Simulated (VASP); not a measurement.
Input of a VASP 6.6.1 run:

Contents of POSCAR:

```
SnC3
1.0
    2.9788882431      0.0000000000      0.0000000000
    0.0000000000      2.9788882431      0.0000000000
    0.0000000000      0.0000000000      4.6435166754
C Sn
3 1
Direct
    0.5000000000      0.0000000000      0.8203632750
    0.5000000000      0.5000000000      0.0000000000
    0.0000000000      0.5000000000      0.1796367250
    0.0000000000      0.0000000000      0.5000000000
```

INCAR.step1

```
SYSTEM = SnC3
ALGO = Normal
EDIFF = 1E-8
ENCUT = 500
GGA = PE
ISMEAR = 0
LASPH = .True.
LCHARG = .False.
LREAL = .False.
LWAVE = .True.
NELM = 80
PREC = Accurate
SIGMA = 0.01
```

The input INCAR.step2:

```
SYSTEM = SnC3
ALGO = Exact
EDIFF = 1E-8
ENCUT = 500
GGA = PE
ISMEAR = 0
ISTART = 1
LASPH = .True.
LCHARG = .False.
LOPTICS = .True.
LREAL = .False.
LWAVE = .True.
NBANDS = 67
NELM = 1
PREC = Accurate
SIGMA = 0.01
```

Contents of INCAR.step3:

```
SYSTEM = SnC3
ALGO = EVGW0
EDIFF = 1E-8
ENCUT = 500
ENCUTGW = 150.0
GGA = PE
ISMEAR = 0
ISTART = 1
LASPH = .True.
LCHARG = .False.
LREAL = .False.
LWAVE = .False.
NBANDS = 67
NBANDSGW = 21
NELMGW = 1
NOMEGA = 96
OMEGAMAX = 20
PREC = Accurate
PRECFOCK = Fast
SIGMA = 0.01
```

KPOINTS

```
k-points
0
Gamma
  6 6 4
  0 0 0
```

Potentials or basis: VASP PAW PBE potentials, release 64 (C_GW, Sn_d_GW).

Command:

```console
$ cat potpaw_PBE.64/C_GW/POTCAR potpaw_PBE.64/Sn_d_GW/POTCAR > POTCAR
$ cp INCAR.step1 INCAR
$ mpirun -np 1 vasp_std > vasp.out
$ cp INCAR.step2 INCAR
$ mpirun -np 1 vasp_std > vasp.out
$ cp INCAR.step3 INCAR
$ mpirun -np 1 vasp_std > vasp.out
```

Predict the quasiparticle gap.

0.79 eV.

Estimate the least direct quasiparticle gap.

1.22 eV.

What does it give for the band gap of the starting levels on the mesh?

0.34 eV.

Caveat: screening cutoff and mesh are small and nothing is extrapolated, so the quasiparticle values aren't converged; spin-orbit coupling is left out, which moves the levels of the heavy elements.

The VASP run behind this (4 atoms in its input) took 22 min of wall time on one MPI rank of Intel Xeon Platinum 8259CL (Skylake/Cascade Lake). The host was shared with other jobs, which can slow a run.

Checking the settings:

There is a warning in the output of the VASP run above:

```
Automatic setting of frequency mesh for GW failed. Frequency mesh
properly not suitable for determining QP energies. Consider
increasing number of kpoints.
```

The frequency grid, with NOMEGA = 96 and OMEGAMAX = 20, is too coarse for a Kohn–Sham gap of 0.34 eV. The warning speaks of k-points, but it appears when OMEGAMAX/NOMEGA is more than about half the Kohn–Sham gap, and a denser frequency grid ends it on the same k mesh.

The run was repeated with this line in the INCAR, all else as before:

```
NOMEGA = 192
```

The warning no longer appears. A third run, with NOMEGA = 288, tests whether that is enough.

|  | first run | second run | third run |
| --- | --- | --- | --- |
| quasiparticle gap (eV) | 0.79 | 0.77 | 0.76 |
| least direct quasiparticle gap (eV) | 1.22 | 1.19 | 1.19 |

Here the coarse grid did little harm: the three values of the gap lie within 0.03 eV, and those of the direct gap within 0.03 eV. That could only be known by checking. The k mesh, the bands and the response cutoff are unchanged, so this says nothing about their convergence.

All runs used VASP 6.6.1, the later ones in a build with local bug fixes that don't change this comparison. The second took 21 min on one core of an Intel Xeon Platinum 8375C, on a shared host.
